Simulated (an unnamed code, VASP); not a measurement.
Si7P in VASP and in the unnamed code

Contents of INCAR:

```
ALGO     = Normal         # electronic algorithm
EDIFF    = 1E-6           # SCF threshold, eV
EDIFFG   = -0.025         # ionic threshold
ENCUT    = 600            # plane-wave cutoff, eV
GGA      = PE             # functional
IBRION   = 2              # ionic algorithm
ISIF     = 3              # what is computed and relaxed
ISMEAR   = 0              # smearing method
LASPH    = True           # aspherical terms in the spheres
LCHARG   = False          # write CHGCAR
LREAL    = False          # projectors in reciprocal space
LWAVE    = False          # write WAVECAR
NELM     = 100            # most SCF steps
NSW      = 80             # ionic steps
PREC     = Accurate       # precision mode
SIGMA    = 0.2            # smearing width, eV
```

File KPOINTS:

```
k-points
0
Gamma
  4 4 4
```

File POSCAR:

```
Si7P
1.0
    5.4098123223      0.0509844443      0.0097910814
    0.0509844443      5.2998092237     -0.0448175360
    0.0097910814     -0.0448175360      5.3704376823
Si P
7 1
Direct
    0.0061730099      0.4927202431      0.5067310410
    0.7288692951      0.7576172491      0.2618475655
    0.5070275347     -0.0016293149      0.5144028955
    0.7415124871      0.2508051016      0.7502484275
    0.5023044719      0.5036186355     -0.0031919124
    0.2499877078      0.7491609723      0.7414207098
    0.2712588244      0.2480897598      0.2358067414
   -0.0071333309     -0.0003826465     -0.0072654683
```

Input for the unnamed code:

```yaml
crystal:
  lattice:
    - [5.4098123223, 0.0509844443, 0.0097910814]
    - [0.0509844443, 5.2998092237, -0.044817536]
    - [0.0097910814, -0.044817536, 5.3704376823]
  atoms:
    - { symbol: Si, position: [0.0061730099, 0.4927202431, 0.506731041] }
    - { symbol: Si, position: [0.7288692951, 0.7576172491, 0.2618475655] }
    - { symbol: Si, position: [0.5070275347, -0.0016293149, 0.5144028955] }
    - { symbol: Si, position: [0.7415124871, 0.2508051016, 0.7502484275] }
    - { symbol: Si, position: [0.5023044719, 0.5036186355, -0.0031919124] }
    - { symbol: Si, position: [0.2499877078, 0.7491609723, 0.7414207098] }
    - { symbol: Si, position: [0.2712588244, 0.2480897598, 0.2358067414] }
    - { symbol: P, position: [-0.0071333309, -0.0003826465, -0.0072654683] }
basis:
  ecutwfc: 420
kpoints:
  mp_grid: { grid: [4, 4, 4] }
hamiltonian:
  xc: pbe
scf:
  occupations: { method: gaussian, width: 0.2 }
  lower_state_search: "off"
output:
  forces: true
  stress: true
  eigenvalues: true
relax:
  adjacent_minimum: "off"
  f_tol: 0.025
  max_steps: 60
  cell: { stress_tol: 0.25 }
```

Change from the starting cell: cell x1, atoms moved at random (sigma 0.05 Å) and cell strained at random (1.5 %), then relaxed without symmetry.

Alike in both runs: task relaxation of cell and atoms; functional PBE; k mesh 4 × 4 × 4; occupations gaussian, width 0.2 eV; no spin polarisation.

|  | VASP | unnamed code |
| --- | --- | --- |
| version | VASP 6.6.1 | unnamed code |
| potentials or method | VASP PAW PBE potentials, release 64 (Si, P), cutoff 600 eV | scalar-relativistic, plane waves, PAW |
| valence electrons in the cell | 33 | 33 |

The unnamed code gave:

```
gap on the k mesh at the Fermi level, each at its own relaxed structure (eV) : none
relaxed volume (Å³/atom)                                                     : 19.91
relaxed cell length with the largest relative difference (Å)                 : 5.419
```

Question: Estimate VASP's values.

Answer: gap on the k mesh at the Fermi level, each at its own relaxed structure (eV): none; relaxed volume (Å³/atom): 19.92; relaxed cell length with the largest relative difference (Å): 5.415.

A gap of «none» marks a metal or a gap that the smearing closes.

Noted on VASP's run: too few bands were computed for a metal, which may touch its energy and stress.

Time and hardware:

|  | VASP | unnamed code |
| --- | --- | --- |
| wall time | not given | 46 s |
| run on | 1 core | 1 thread |
| processor | Intel Xeon Platinum 8488C (Sapphire Rapids) | Intel Xeon Platinum 8488C (Sapphire Rapids) |
| launch command | `mpirun -np 1 vasp_std > vasp.out` | `dft run input.yaml --threads 1 --pin off --max-ram 2560MiB --backend cpu --events-out ev --progress --plain --runs-dir out` |

Each time is that of a single run on a shared host, so it is rough. The unnamed code's time covers its whole relaxation, of 5 steps. The unnamed code was a development build. These times show the scale of the cost.

A closer look at the VASP input:

There is a warning in the output of the VASP run above:

```
Your highest band is occupied at some k-points! Unless you are
performing a calculation for an insulator or semiconductor, without
unoccupied bands, you have included TOO FEW BANDS!! Please increase
the parameter NBANDS in file INCAR to ensure that the highest band
is unoccupied at all k-points. It is always recommended to include
a few unoccupied bands to accelerate the convergence of
molecular-dynamics runs (even for insulators or semiconductors),
since the presence of unoccupied bands improves wavefunction
prediction and helps to suppress 'band-crossings'.
```

With 21 bands the highest one wasn't always empty. A run without an empty band can't tell whether further states should be occupied, and if they should, its results are off.

The run was repeated with this line in the INCAR, and nothing else changed:

```
NBANDS = 30
```

The warning no longer appears.

|  | first run | second run |
| --- | --- | --- |
| relaxed volume per atom (Å³) | 19.92 | 19.91 |
| relaxed length of the first cell vector (Å) | 5.415 | 5.421 |

Here the values hardly move, which could only be known by checking.

Both runs used VASP 6.6.1, the later one in a build with local bug fixes.
